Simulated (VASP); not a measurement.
# Ca (Fm-3m) in VASP: relaxation of cell and atoms with r2SCAN

Aim: the relaxation of cell and atoms of Ca with r2SCAN.

Program: VASP 6.6.1. These are calculated values, not measurements. Logs are shortened: lines on timing, memory, paths and dates and some standing lists are left out, and cuts for length are marked.

## 1. The cell of the first run

The structure is cubic, space group Fm-3m (No. 225). Conventional cell: a = 5.590 Å, b = 5.590 Å, c = 5.590 Å, α = 90.00°, β = 90.00°, γ = 90.00°. Ca (site symmetry m-3m) has 12 Ca at 3.95 Å within 5.2 Å.

## 2. Relaxation of cell and atoms, r2SCAN

POSCAR reads:

```
Ca
1.0
    5.5900000000      0.0000000000      0.0000000000
    0.0000000000      5.5900000000      0.0000000000
    0.0000000000      0.0000000000      5.5900000000
Ca
4
Direct
    0.0000000000      0.0000000000      0.0000000000
    0.0000000000      0.5000000000      0.5000000000
    0.5000000000      0.0000000000      0.5000000000
    0.5000000000      0.5000000000      0.0000000000
```

INCAR.step1 reads:

```
SYSTEM = Ca
ALGO = Normal
EDIFF = 1E-4
ENCUT = 600
GGA = PE
ISMEAR = 0
LASPH = .True.
LCHARG = .False.
LREAL = .False.
LWAVE = .True.
NELM = 100
PREC = Accurate
SIGMA = 0.1
```

INCAR.step2 reads:

```
SYSTEM = Ca
ALGO = Normal
EDIFF = 1E-6
EDIFFG = -0.02
ENCUT = 600
IBRION = 2
ISIF = 3
ISMEAR = 0
ISTART = 1
LASPH = .True.
LCHARG = .False.
LMIXTAU = .True.
LREAL = .False.
LWAVE = .False.
METAGGA = R2SCAN
NELM = 100
NSW = 80
PREC = Accurate
SIGMA = 0.1
```

KPOINTS reads:

```
k-points
0
Gamma
  4 4 4
  0 0 0
```

Potentials or basis: VASP PAW PBE potentials, release 64 (Ca_sv).

The run is started by

```
> cat potpaw_PBE.64/Ca_sv/POTCAR > POTCAR
> cp INCAR.step1 INCAR
> mpirun -np 1 vasp_std > vasp.out
> cp INCAR.step2 INCAR
> mpirun -np 1 vasp_std > vasp.out
```

OUTCAR:

```text
SYSTEM = Ca
   EDIFF = 1E-6
   EDIFFG = -0.02
   ENCUT = 600
   IBRION = 2
   ISIF = 3
   ISMEAR = 0
   ISTART = 1
   LASPH = .True.
   LREAL = .False.
   METAGGA = R2SCAN
   NELM = 100
   NSW = 80
   PREC = Accurate

 ion  position               nearest neighbor table
   1  0.000  0.000  0.000-
   2  0.000  0.500  0.500-
   3  0.500  0.000  0.500-
   4  0.500  0.500  0.000-

  LATTYP: Found a simple cubic cell.
 ALAT       =     5.5900000000

  Lattice vectors:

 A1 = (   5.5900000000,   0.0000000000,   0.0000000000)
 A2 = (   0.0000000000,   5.5900000000,   0.0000000000)
 A3 = (   0.0000000000,   0.0000000000,   5.5900000000)

Analysis of symmetry for initial positions (statically):
=====================================================================
 Subroutine PRICEL returns following result:

  LATTYP: Found a face centered cubic cell.
 ALAT       =     5.5900000000

  Lattice vectors:

 A1 = (   2.7950000000,  -2.7950000000,   0.0000000000)
 A2 = (   2.7950000000,   0.0000000000,   2.7950000000)
 A3 = (   0.0000000000,  -2.7950000000,   2.7950000000)

   4 primitive cells build up your supercell.

 Routine SETGRP: Setting up the symmetry group for a
 simple cubic supercell.

 Subroutine GETGRP returns: Found 48 space group operations
 (whereof 48 operations were pure point group operations)
 out of a pool of 48 trial point group operations.

The static configuration has the point symmetry O_h .

Analysis of symmetry for dynamics (positions and initial velocities):
=====================================================================
 Subroutine PRICEL returns following result:

  LATTYP: Found a face centered cubic cell.
 ALAT       =     5.5900000000

  Lattice vectors:

 A1 = (   2.7950000000,  -2.7950000000,   0.0000000000)
 A2 = (   2.7950000000,   0.0000000000,   2.7950000000)
 A3 = (   0.0000000000,  -2.7950000000,   2.7950000000)

   4 primitive cells build up your supercell.

 Routine SETGRP: Setting up the symmetry group for a
 simple cubic supercell.

 Subroutine GETGRP returns: Found 48 space group operations
 (whereof 48 operations were pure point group operations)
[... 78 lines left out ...]
   ICHARG =      0    charge: 1-file 2-atom 10-const
   ISPIN  =      1    spin polarized calculation?
   LNONCOLLINEAR =      F non collinear calculations
   LSORBIT =      F    spin-orbit coupling
   LASPH  =      T    aspherical Exc in radial PAW
   ENCUT  =  600.0 eV  44.10 Ry    6.64 a.u.  11.16 11.16 11.16*2*pi/ulx,y,z
   NELM   =    100;   NELMIN=  2; NELMDL=  0     # of ELM steps
   EDIFF  = 0.1E-05   stopping-criterion for ELM
   LREAL  =      F    real-space projection
   EDIFFG = -.2E-01   stopping-criterion for IOM
   NSW    =     80    number of steps for IOM
   IBRION =      2    ionic relax: 0-MD 1-quasi-New 2-CG
   NFREE  =      1    steps in history (QN), initial steepest desc. (CG)
   ISIF   =      3    stress and relaxation
   ISYM   =      2    0-nonsym 1-usesym 2-fastsym
   POTIM  = 0.5000    time-step for ionic-motion
   TEBEG  =    0.0;   TEEND  =   0.0 temperature during run
   PSTRESS=    0.0 pullay stress
   NELECT =      40.0000    total number of electrons
   NUPDOWN=      -1.0000    fix difference up-down
   EMIN   =  10.00;   EMAX   =-10.00  energy-range for DOS
   EFERMI =   0.00;   METHOD = LEGACY
   ISMEAR =     0;   SIGMA  =   0.10  broadening in eV -4-tet -1-fermi 0-gaus
   EFERMI_NEDOS =   21; number of points for ismear=-14 and -15
   IALGO  =     38    algorithm
   IMIX   =      4    mixing-type and parameters
     AMIX     =   0.40;   BMIX     =  1.00
     AMIX_MAG =   1.60;   BMIX_MAG =  1.00
  volume/ion in A,a.u.               =      43.67       294.69
  Fermi-wavevector in a.u.,A,eV,Ry     =   1.001574  1.892700 13.648689  1.003150
  Thomas-Fermi vector in A             =   2.134005
   LORBIT       =      0    0 simple, 1 ext, 2 COOP (PROOUT), +10 PAW based schemes
   METAGGA = R2SCAN    functional components
   LHFCALC =     F    Hartree Fock is set to
   AEXX    =    0.0000 exact exchange contribution
   IVDW    =     0    specifies the selected vdW correction
   LEPSILON=     F    determine dielectric tensor
   LRPA    =     F    only Hartree local field effects (RPA)
 conjugate gradient relaxation of ions
 non-spin polarized calculation
 Gauss-broadening in eV      SIGMA  =   0.10
  energy-cutoff  :      600.00
  volume of cell :      174.68
 maximum number of plane-waves:      5866
 NGX is ok and might be reduce to    48
   NGX = 23   NGY = 23   NGZ = 23

 number of electron      40.0000008 magnetization

 Free energy of the ion-electron system (eV)
  ---------------------------------------------------
  ext. energy  EPLUGINS =         0.00000000
  ---------------------------------------------------
  free energy    TOTEN  =       -28.16621139 eV

  energy without entropy =      -28.13931292  energy(sigma->0) =      -28.15276216

 E-fermi :   1.7695     XC(G=0):  -8.1132

 val. band max:        1.7591399733   @ k =   0.2500   0.0000   0.0000
 cond. band min:       1.9346300288   @ k =   0.2500   0.2500   0.0000
 fundamental gap:      0.1754900554
 Fermi energy:         1.7695232036

 k-point     1 :       0.0000    0.0000    0.0000
  band No.  band energies     occupation
      1     -41.9957      2.00000
      2     -41.9793      2.00000
      3     -41.9793      2.00000
      4     -41.9793      2.00000
      5     -22.1491      2.00000
      6     -22.1491      2.00000
[... 259 lines left out ...]
     23       1.5484      1.99824
     24       1.5484      1.99824

------------------------ aborting loop because EDIFF is reached ----------------------------------------

  FORCE on cell =-STRESS in cart. coord.  units (eV):
  Direction    XX          YY          ZZ          XY          YZ          ZX
  --------------------------------------------------------------------------------------
  -------------------------------------------------------------------------------------
  Total        0.0171447      0.0171447      0.0171447      0.0000000     -0.0000000     -0.0000000
  in kB        0.1572557      0.1572557      0.1572557      0.0000000     -0.0000000     -0.0000000
  external PRESSURE =       0.1572557 kB  Pullay stress =       0.0000000 kB

 VOLUME and BASIS-vectors are now :
 -----------------------------------------------------------------------------
  energy-cutoff  :      600.00
  volume of cell :      174.68
      direct lattice vectors                 reciprocal lattice vectors
     5.590000000  0.000000000  0.000000000     0.178890877  0.000000000  0.000000000
     0.000000000  5.590000000  0.000000000     0.000000000  0.178890877  0.000000000
     0.000000000  0.000000000  5.590000000     0.000000000  0.000000000  0.178890877

 POSITION                                       TOTAL-FORCE (eV/Angst)
 -----------------------------------------------------------------------------------
      0.00000      0.00000      0.00000         0.000000      0.000000      0.000000
      0.00000      2.79500      2.79500        -0.000000      0.000000     -0.000000
      2.79500      0.00000      2.79500         0.000000     -0.000000     -0.000000
      2.79500      2.79500      0.00000        -0.000000      0.000000     -0.000000
 -----------------------------------------------------------------------------------
    total drift:                                0.000000     -0.000000     -0.000000

  FREE ENERGIE OF THE ION-ELECTRON SYSTEM (eV)
  ---------------------------------------------------
  free  energy   TOTEN  =       -28.1662113870 eV

  energy  without entropy=      -28.1393129249  energy(sigma->0) =      -28.15276216

 reached required accuracy - stopping structural energy minimisation
```

OUTCAR.step1:

```text
SYSTEM = Ca
   EDIFF = 1E-4
   ENCUT = 600
   GGA = PE
   ISMEAR = 0
   LASPH = .True.
   LREAL = .False.
   NELM = 100
[... 494 lines left out ...]
      0.00000      2.79500      2.79500         0.000000      0.000000     -0.000000
      2.79500      0.00000      2.79500         0.000000      0.000000     -0.000000
      2.79500      2.79500      0.00000        -0.000000     -0.000000      0.000000
 -----------------------------------------------------------------------------------
    total drift:                                0.000000      0.000000     -0.000000

  FREE ENERGIE OF THE ION-ELECTRON SYSTEM (eV)
  ---------------------------------------------------
  free  energy   TOTEN  =        -7.7508888843 eV

  energy  without entropy=       -7.7219809697  energy(sigma->0) =       -7.73643493
```

OSZICAR.step1:

```text
N       E                     dE             d eps       ncg     rms          rms(c)
DAV:   1     0.423137894288E+03    0.42314E+03   -0.20698E+04   480   0.167E+03
DAV:   2     0.184774666626E+02   -0.40466E+03   -0.40317E+03   488   0.474E+02
DAV:   3    -0.527048528210E+01   -0.23748E+02   -0.23493E+02   800   0.833E+01
DAV:   4    -0.769981572601E+01   -0.24293E+01   -0.24089E+01   768   0.228E+01
DAV:   5    -0.778079310817E+01   -0.80977E-01   -0.80961E-01   712   0.394E+00    0.443E+00
DAV:   6    -0.775758713622E+01    0.23206E-01   -0.61771E-02   632   0.228E+00    0.264E+00
DAV:   7    -0.775218113887E+01    0.54060E-02   -0.62994E-02   600   0.264E+00    0.179E-01
DAV:   8    -0.775079800096E+01    0.13831E-02   -0.73448E-03   664   0.690E-01    0.755E-02
DAV:   9    -0.775088888426E+01   -0.90883E-04   -0.46294E-04   544   0.129E-01
   1 F= -.77508889E+01 E0= -.77364349E+01  d E =-.289079E-01
```

Wall time 3.8 min (1 thread of Intel Xeon Platinum 8259CL at 2.50GHz (Skylake/Cascade Lake), shared host); peak memory 0.36 GiB.

What came out:

```yaml
Free_energy: -28.1662 eV
Pressure_after_relaxing: 0.0 GPa
```

Final structure:
```
Ca
1.0
     5.59000    0.00000    0.00000
     0.00000    5.59000    0.00000
     0.00000    0.00000    5.59000
Ca
4
Direct
  0.00000 0.00000 0.00000
  0.00000 0.50000 0.50000
  0.50000 0.00000 0.50000
  0.50000 0.50000 0.00000
```

Caveat: the relaxation stopped at its first step, so nothing moved; the highest band isn't always empty, so the run may have too few bands; the PAW data sets were made with another functional, which shifts forces and pressure a little.

Follow-up:

There is a warning in the output of the VASP run above:

```
Your highest band is occupied at some k-points! Unless you are
performing a calculation for an insulator or semiconductor, without
unoccupied bands, you have included TOO FEW BANDS!! Please increase
the parameter NBANDS in file INCAR to ensure that the highest band
is unoccupied at all k-points. It is always recommended to include
a few unoccupied bands to accelerate the convergence of
molecular-dynamics runs (even for insulators or semiconductors),
since the presence of unoccupied bands improves wavefunction
prediction and helps to suppress 'band-crossings'.
```

With 24 bands the highest one wasn't always empty. A run without an empty band can't tell whether further states should be occupied, and if they should, its results are off.

The run was repeated with this line in the INCAR, and nothing else changed:

```
NBANDS = 34
```

The warning no longer appears.

|  | first run | second run |
| --- | --- | --- |
| energy per atom, σ → 0 (eV) | -7.0382 | -7.0382 |
| relaxed volume per atom (Å³) | 43.67 | 43.67 |
| relaxed length of the first cell vector (Å) | 5.590 | 5.590 |

Here the values hardly move, which could only be known by checking.

Both runs used VASP 6.6.1, the later one in a build with local bug fixes. The second took 186 s on one core of an Intel Xeon 6975P-C, on a shared host.
